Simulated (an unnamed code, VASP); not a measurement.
# BP: VASP beside the unnamed code, part 3 of 3

Wanted: the spread between two codes on one cell, functional and k mesh. The cell is taken from a series of runs on this material, whose earlier steps may have relaxed, scaled, displaced or heated it; both programs get it as it stands.

VASP 6.6.1 and the unnamed code.

So far: Starting point; the unnamed code: zone-centre phonons, LDA, pair 1; VASP: zone-centre phonons, LDA, pair 1; Side by side.

### Step 5. VASP: zone-centre phonons, LDA, pair 2

Level of this step: LDA; plane waves and PAW (B, P) (VASP).

Second derivatives magnify differences that forces hide, and they need a tight electronic threshold.

File INCAR:

```
SYSTEM = BP
PREC = Accurate
ENCUT = 500
EDIFF = 1E-08
NELM = 120
ISMEAR = 0
SIGMA = 0.01
LREAL = .FALSE.
ALGO = Normal
GGA = CA
NBANDS = 10
LORBIT = 11
LWAVE = .FALSE.
LCHARG = .FALSE.
ISIF = 2
LDIPOL = .TRUE.
IDIPOL = 3
DIPOL = 0.5 0.5 0.42
LVHAR = .TRUE.
IBRION = 8
LASPH = .TRUE.
GGA_COMPAT = .FALSE.
EFERMI = MIDGAP
NELMDL = -8
KPAR = 2
```

File POSCAR:

```
BP
1.0
    3.1790750675      0.0000000000      0.0000000000
   -1.5895375337      2.7531597690      0.0000000000
    0.0000000000      0.0000000000     23.8000000000
B P
1 1
Direct
    0.3333333333      0.6666666667      0.4201680672
    0.6666666667      0.3333333333      0.4201680672
```

File KPOINTS:

```
Automatic mesh
0
Gamma
12 12 1
0 0 0
```

PAW data sets: B and P (LDA family, release 64).

On the command line:

```sh
$ mpirun -np 2 vasp_std
```

Numbers of over 12 decimals in the logs are rounded to 6 here.

Output:

```text
[... set-up lines as in an earlier step ...]
 entering main loop
       N       E                     dE             d eps       ncg     rms          rms(c)
DAV:   1     0.538315388546E+02    0.53832E+02   -0.24688E+03   380   0.508E+02
DAV:   2    -0.861731456856E+01   -0.62449E+02   -0.54054E+02   548   0.949E+01
DAV:   3    -0.143749653486E+02   -0.57577E+01   -0.57449E+01   548   0.405E+01
DAV:   4    -0.144380821521E+02   -0.63117E-01   -0.63088E-01   628   0.470E+00
[...]
DAV:  25    -0.133525342613E+02   -0.38643E-07   -0.41055E-10   534   0.987E-05    0.107E-04
DAV:  26    -0.133525342847E+02   -0.23331E-07   -0.29969E-10   414   0.734E-05    0.214E-05
DAV:  27    -0.133525342851E+02   -0.39313E-09    0.12663E-11   560   0.161E-05
   1 F= -.13352534E+02 E0= -.13352534E+02  d E =0.000000E+00
 Linear response reoptimize wavefunctions to high precision
DAV:   1    -0.133525342853E+02   -0.20714E-09    0.13148E-11   400   0.144E-05
DAV:   2    -0.133525342853E+02   -0.30923E-10    0.21460E-11   574   0.743E-07
 Linear response DOF=           4
 Linear response progress:
[...]
RMM:  10    -0.453785527965E-01   -0.10912E-06    0.10313E-07  3066   0.528E-05    0.106E-05
RMM:  11    -0.453785250351E-01    0.27761E-07    0.86010E-08  2980   0.321E-05    0.825E-06
RMM:  12    -0.453785259886E-01   -0.95357E-09    0.53834E-09  3145   0.267E-05    0.802E-07
 first order change of Fermi-energy  -0.34805E-04
 force on displaced ion       2 direction 1 : -28.195   0.017   0.000
 Linear response progress:
  Degree of freedom:   4/  4
       N       E                     dE             d eps       ncg     rms          rms(c)
RMM:   1    -0.708048905369E-01   -0.70805E-01    0.38311E-03   836   0.112E+00
RMM:   2    -0.709518733784E-01   -0.14698E-03   -0.73550E-04   718   0.182E-01    0.110E-01
RMM:   3    -0.700453622950E-01    0.90651E-03   -0.72838E-04   673   0.105E-01    0.626E-02
RMM:   4    -0.700385202227E-01    0.68421E-05   -0.16838E-04   733   0.512E-02    0.242E-02
[...]
RMM:  18    -0.705830678973E-01   -0.14209E-06   -0.70410E-08   736   0.236E-05    0.426E-07
RMM:  19    -0.705831090434E-01   -0.41146E-07   -0.82807E-08   733   0.212E-05    0.395E-07
RMM:  20    -0.705831129397E-01   -0.38962E-08   -0.78608E-08   709   0.206E-05    0.749E-08
 first order change of Fermi-energy   0.66037E-01
 force on displaced ion       2 direction 3 :  -0.000  -0.000  -8.309
 Linear response finished
```

From OUTCAR (step 5):

```text
  Total       -0.0389938     -0.0389938     -0.0085101     -0.0000000      0.0000000      0.0000000
  in kB       -0.2999145     -0.2999145     -0.0654544     -0.0000000      0.0000000      0.0000000
  external PRESSURE =      -0.2217611 kB  Pullay stress =       0.0000000 kB

 POSITION                                       TOTAL-FORCE (eV/Angst)
 -----------------------------------------------------------------------------------
     -0.00000      1.83544     10.00000        -0.000000     -0.000000     -0.000000
      1.58954      0.91772     10.00000         0.000000      0.000000      0.000000
 -----------------------------------------------------------------------------------
    total drift:                               -0.000000      0.000000      0.000001

[... 2 further parts left out ...]
```

### Step 6. The unnamed code: zone-centre phonons, LDA, pair 2

The same cell, functional (in two slightly different forms) and mesh now go to the unnamed code, which takes its cutoff from its data sets.

The cell is taken from a series of runs on this material, whose earlier steps may have relaxed, scaled, displaced or heated it; both programs get it as it stands.

File input.yaml:

```yaml
crystal:
  lattice:
    - [3.1790750675, 0.0, 0.0]
    - [-1.5895375337, 2.753159769, 0.0]
    - [0.0, 0.0, 23.8]
  atoms:
    - { symbol: B, position: [0.3333333333, 0.6666666667, 0.4201680672] }
    - { symbol: P, position: [0.6666666667, 0.3333333333, 0.4201680672] }
  periodic: [true, true, false]
kpoints:
  mp_grid: { grid: [12, 12, 1] }
hamiltonian:
  xc: lda
  pseudopotentials: { kind: paw, paw: { folder: soft_1 }, xc_functional: pbe }
scf:
  occupations: { method: fixed }
output:
  eigenvalues: true
phonons:
  method: dfpt
```

On the command line:

```sh
$ dft run input.yaml --threads 4 --pin off --max-ram 16384MiB --backend cpu --events-out ev --progress --plain --runs-dir out
```

Output:

```text
[...]
Crystal: 2 atoms, lattice volume = 208.310 Å³
Basis set: ecut = 420 eV, 4075 PW (Γ), exchange–correlation on 48×48×320 points (8 copies of the dense FFT grid, shifted against one another)
Bands: 8, of which v1, the nominal top of the filled ones, is band 4 counted from 1 (3 counted from 0)
Symmetry: 12 space group operations
[...]
E sigma→0 (E₀):  -875.586330 eV
Fermi energy:    -5.265257 eV
[...]
--- Band table (eV; the first three rows and the last of 43) ---
[...]
° read free of the cell's end (the report's vacuum.weakly_bound_levels)
[...]
ASR residual: 1.404e-4 → 0.000e0 eV/Å²; symmetrization residual: 8.516e-7 eV/Å²
[...]
ASR residual per site (eV/Å²): 1.40e-4 7.89e-5
  Γ frequencies (cm⁻¹): 0.00 0.00 0.00 317.12 981.01 981.01
[...]
[key lines of the parts left out:]
SCF converged after 10 iterations
Free energy (F): -875.586330 eV
```

Elapsed: 8.8 s, on 4 threads of Arm Neoverse V1, shared host; peak memory 0.55 GiB.

### Step 7. Side by side

Both answers:

```csv
quantity,unnamed code,VASP,difference
frequency 1 of the sorted lists (cm⁻¹),0.0,-194.8,+194.8
```

That frequency is where the two lists differ most. Here are all the zone-centre modes by rising frequency (cm⁻¹; imaginary ones negative). Three are rigid translations and should lie at zero:

```csv
program,modes
unnamed code,"0.0, 0.0, 0.0, 317.1, 981.0, 981.0"
VASP,"-194.8, -0.1, -0.1, 325.0, 978.2, 978.2"
```

Not compared: the zone-centre modes one by one (VASP has an acoustic mode far from zero). Where the cell holds vacuum, a pressure given here is an average over it and none of the material.

### Step 8. VASP: zone-centre phonons, LDA, pair 3

Second derivatives magnify differences that forces hide, and they need a tight electronic threshold.

INCAR is that of step 5.

File POSCAR:

```
BP
1.0
    3.1472843168      0.0000000000      0.0000000000
   -1.5736421584      2.7531597690      0.0000000000
    0.0000000000      0.0000000000     23.8000000000
B P
1 1
Direct
    0.3337870739      0.6675741477      0.4201680672
    0.6662129261      0.3324258523      0.4201680672
```

KPOINTS is that of step 5.

On the command line:

```sh
$ mpirun -np 2 vasp_std
```

Output:

```text
[... set-up lines as in an earlier step ...]
 entering main loop
       N       E                     dE             d eps       ncg     rms          rms(c)
DAV:   1     0.512745498782E+02    0.51275E+02   -0.25100E+03   860   0.509E+02
DAV:   2    -0.925683700853E+01   -0.60531E+02   -0.52888E+02  1238   0.933E+01
DAV:   3    -0.144500529053E+02   -0.51932E+01   -0.51882E+01  1322   0.390E+01
DAV:   4    -0.144917840728E+02   -0.41731E-01   -0.41715E-01  1356   0.399E+00
[...]
DAV:  25    -0.133486444045E+02   -0.55883E-07   -0.33792E-10  1244   0.953E-05    0.117E-04
DAV:  26    -0.133486444313E+02   -0.26753E-07   -0.15399E-10   976   0.563E-05    0.166E-05
DAV:  27    -0.133486444401E+02   -0.88623E-08   -0.36352E-11  1004   0.324E-05
   1 F= -.13348644E+02 E0= -.13348644E+02  d E =0.000000E+00
 Linear response reoptimize wavefunctions to high precision
DAV:   1    -0.133486444407E+02   -0.56559E-09    0.16706E-11  1132   0.164E-05
DAV:   2    -0.133486444407E+02    0.25011E-11    0.30086E-11  1330   0.336E-06
 Linear response DOF=           6
 Linear response progress:
[...]
RMM:  10    -0.455470073208E-01   -0.10134E-06   -0.27893E-08  1732   0.159E-04    0.115E-05
RMM:  11    -0.455469683592E-01    0.38962E-07   -0.23735E-08  1741   0.139E-04    0.527E-06
RMM:  12    -0.455469721764E-01   -0.38172E-08   -0.70119E-09  1833   0.135E-04    0.556E-06
 first order change of Fermi-energy   0.14466E-01
 force on displaced ion       2 direction 2 :   0.000 -29.142   0.000
 Linear response progress:
  Degree of freedom:   6/  6
       N       E                     dE             d eps       ncg     rms          rms(c)
RMM:   1    -0.712140042981E-01   -0.71214E-01    0.39568E-03  1916   0.112E+00
RMM:   2    -0.713477989870E-01   -0.13379E-03   -0.74889E-04  1634   0.182E-01    0.112E-01
RMM:   3    -0.704276996332E-01    0.92010E-03   -0.74005E-04  1534   0.106E-01    0.636E-02
RMM:   4    -0.704205144798E-01    0.71852E-05   -0.16988E-04  1667   0.517E-02    0.245E-02
[...]
RMM:  17    -0.709704841361E-01   -0.62646E-06    0.53808E-08  1816   0.163E-04    0.296E-06
RMM:  18    -0.709705412814E-01   -0.57145E-07    0.71148E-08  1725   0.153E-04    0.325E-06
RMM:  19    -0.709705493670E-01   -0.80856E-08    0.67144E-08  1685   0.150E-04    0.284E-06
 first order change of Fermi-energy   0.66468E-01
 force on displaced ion       2 direction 3 :  -0.000  -0.000  -8.256
 Linear response finished
```

From OUTCAR (step 8):

```text
  Total        0.7987205      0.2039647     -0.0086351      0.0000000      0.0000000      0.0000000
  in kB        6.2052752      1.5846056     -0.0670859      0.0000000      0.0000000      0.0000000
  external PRESSURE =       2.5742650 kB  Pullay stress =       0.0000000 kB

 POSITION                                       TOTAL-FORCE (eV/Angst)
 -----------------------------------------------------------------------------------
      0.00000      1.83794     10.00000         0.000000     -0.000627      0.000000
      1.57364      0.91522     10.00000        -0.000000      0.000627      0.000000
 -----------------------------------------------------------------------------------
    total drift:                               -0.000000      0.000013      0.000002

[... 1 part as in an earlier step ...]

[... 1 further part left out ...]
```

### Step 9. The unnamed code: zone-centre phonons, LDA, pair 3

The same cell, functional (in two slightly different forms) and mesh now go to the unnamed code, which takes its cutoff from its data sets.

The cell is taken from a series of runs on this material, whose earlier steps may have relaxed, scaled, displaced or heated it; both programs get it as it stands.

input.yaml, the sections that differ from step 6:

```yaml
crystal:
  lattice:
    - [3.1472843168, 0.0, 0.0]
    - [-1.5736421584, 2.753159769, 0.0]
    - [0.0, 0.0, 23.8]
  atoms:
    - { symbol: B, position: [0.3337870739, 0.6675741477, 0.4201680672] }
    - { symbol: P, position: [0.6662129261, 0.3324258523, 0.4201680672] }
  periodic: [true, true, false]
# kpoints, hamiltonian, scf, output, phonons: as in step 6
```

On the command line:

```sh
$ dft run input.yaml --threads 4 --pin off --max-ram 16384MiB --backend cpu --events-out ev --progress --plain --runs-dir out
```

Output:

```text
[...]
Crystal: 2 atoms, lattice volume = 206.226 Å³
Basis set: ecut = 420 eV, 3999 PW (Γ), exchange–correlation on 48×48×320 points (8 copies of the dense FFT grid, shifted against one another)
Bands: 8, of which v1, the nominal top of the filled ones, is band 4 counted from 1 (3 counted from 0)
Symmetry: 4 space group operations
[...]
E sigma→0 (E₀):  -875.582126 eV
Fermi energy:    -5.239879 eV
[...]
--- Band table (eV; the first three rows and the last of 43) ---
[...]
° read free of the cell's end (the report's vacuum.weakly_bound_levels)
[...]
ASR residual: 1.897e-4 → 0.000e0 eV/Å²; symmetrization residual: 1.296e-6 eV/Å²
[...]
ASR residual per site (eV/Å²): 1.90e-4 1.03e-4
  Γ frequencies (cm⁻¹): 0.00 0.00 0.00 311.70 997.11 1001.68
[...]
[key lines of the parts left out:]
SCF converged after 10 iterations
Free energy (F): -875.582126 eV
```

Elapsed: 11 s, on 4 threads of Arm Neoverse V1, shared host; peak memory 0.55 GiB.

### Step 10. Differences

Both answers:

```csv
quantity,unnamed code,VASP,difference
frequency 1 of the sorted lists (cm⁻¹),0.0,-198.5,+198.5
```

That frequency is where the two lists differ most. Here are all the zone-centre modes by rising frequency (cm⁻¹; imaginary ones negative). Three are rigid translations and should lie at zero:

```csv
program,modes
unnamed code,"0.0, 0.0, 0.0, 311.7, 997.1, 1001.7"
VASP,"-198.5, -0.1, -0.1, 321.6, 994.2, 998.9"
```

Not compared: the zone-centre modes one by one (VASP has an acoustic mode far from zero). Where the cell holds vacuum, a pressure given here is an average over it and none of the material.

### Step 11. What came out

- difference in frequency 1 of the sorted lists (zone-centre phonons, LDA, pair 1): 203 cm⁻¹
- difference in frequency 1 of the sorted lists (zone-centre phonons, LDA, pair 2): 195 cm⁻¹
- difference in frequency 1 of the sorted lists (zone-centre phonons, LDA, pair 3): 198 cm⁻¹

What this shows: The difference in frequency 1 of the sorted lists is 203 cm⁻¹ (zone-centre phonons, LDA, pair 1). What causes the difference of the zone-centre phonons, LDA, pair 1 pair stays open here. What causes the difference of the zone-centre phonons, LDA, pair 2 pair stays open here. What causes the difference of the zone-centre phonons, LDA, pair 3 pair stays open here. 2 further pairs of this series are not shown here. Such differences can come from data sets, numerical settings and the points named under the comparisons, not from the functional's error against experiment.

### Going back: the dipole correction in a response run

Step 3, named below, is in an earlier part.

The input of VASP's phonon run in step 3 combines linear response (IBRION = 8) with the dipole correction (LDIPOL). VASP doesn't warn of that, but in this version the combination can spoil the modes that move atoms along the normal. The modes show it: a free slab can be moved in any direction at no cost, so three of them must be zero, yet only two lie within 10 cm⁻¹ of zero.

The rerun leaves the dipole correction out. Changes to INCAR:

```diff
-LDIPOL = .TRUE.
-IDIPOL = 3
-DIPOL = 0.5 0.5 0.42
-LVHAR = .TRUE.
-KPAR = 2
+KPAR = 4
```

KPAR shares the k points among the ranks. The runs side by side:

| run | LDIPOL |
| --- | --- |
| first run | on |
| rerun | off |
| finite displacements | on |

The modes in cm⁻¹, with imaginary ones negative and each column sorted, so that a row need not be the same vibration throughout:

| no. | first run | rerun | finite displacements |
| --- | --- | --- | --- |
| 1 | -202.5 | -0.1 | -0.1 |
| 2 | -0.1 | 0.0 | 0.0 |
| 3 | 0.0 | 0.0 | 0.0 |
| 4 | 317.9 | 306.9 | 307.0 |
| 5 | 1010.4 | 1010.4 | 1010.6 |
| 6 | 1019.7 | 1019.7 | 1019.9 |

Finite displacements (IBRION = 6) are an independent check, and do work with the dipole correction. Row by row, the rerun and that check differ by at most 0.2 cm⁻¹. The first run was on 2 MPI ranks of Intel Xeon Platinum 8488C (Sapphire Rapids), shared host. The new runs used another build of VASP 6.6.1, on 4 MPI ranks of AMD EPYC (Zen 4) in a virtual machine, shared host.

Other runs of this study shared this setting, and were rerun too (modes are numbered from the lowest):

| run | quantity | first | rerun |
| --- | --- | --- | --- |
| LDA phonon run, first cell vector 3.179 Å (step 5) | mode 1 (cm⁻¹) | -194.8 | -0.1 |
|  | mode 4 (cm⁻¹) | 325.0 | 318.2 |
| LDA phonon run, first cell vector 3.147 Å (step 8) | mode 1 (cm⁻¹) | -198.5 | -0.1 |
|  | mode 4 (cm⁻¹) | 321.6 | 312.9 |

Row by row, the first run and the rerun differ most at no. 1 (-202.5 against -0.1 cm⁻¹) and no. 4 (317.9 against 306.9 cm⁻¹). The new values replace the first ones. The other numbers above are still those of the first settings.

[Lines on the potential files, build, host, timing and source positions are cut from VASP's logs without a mark.]

[Logs are printed without paths, hosts, clocks, repeated set-up lines and the standing remarks that a program may print on its own settings, such as how far it seeks lower states.]

[Hosts, paths, dates, database ids (printed as entryN), source tags and the programs' standing remarks are cut or masked in the printed files.]

[VASP runs that did not converge can be left out without a line of their own.]
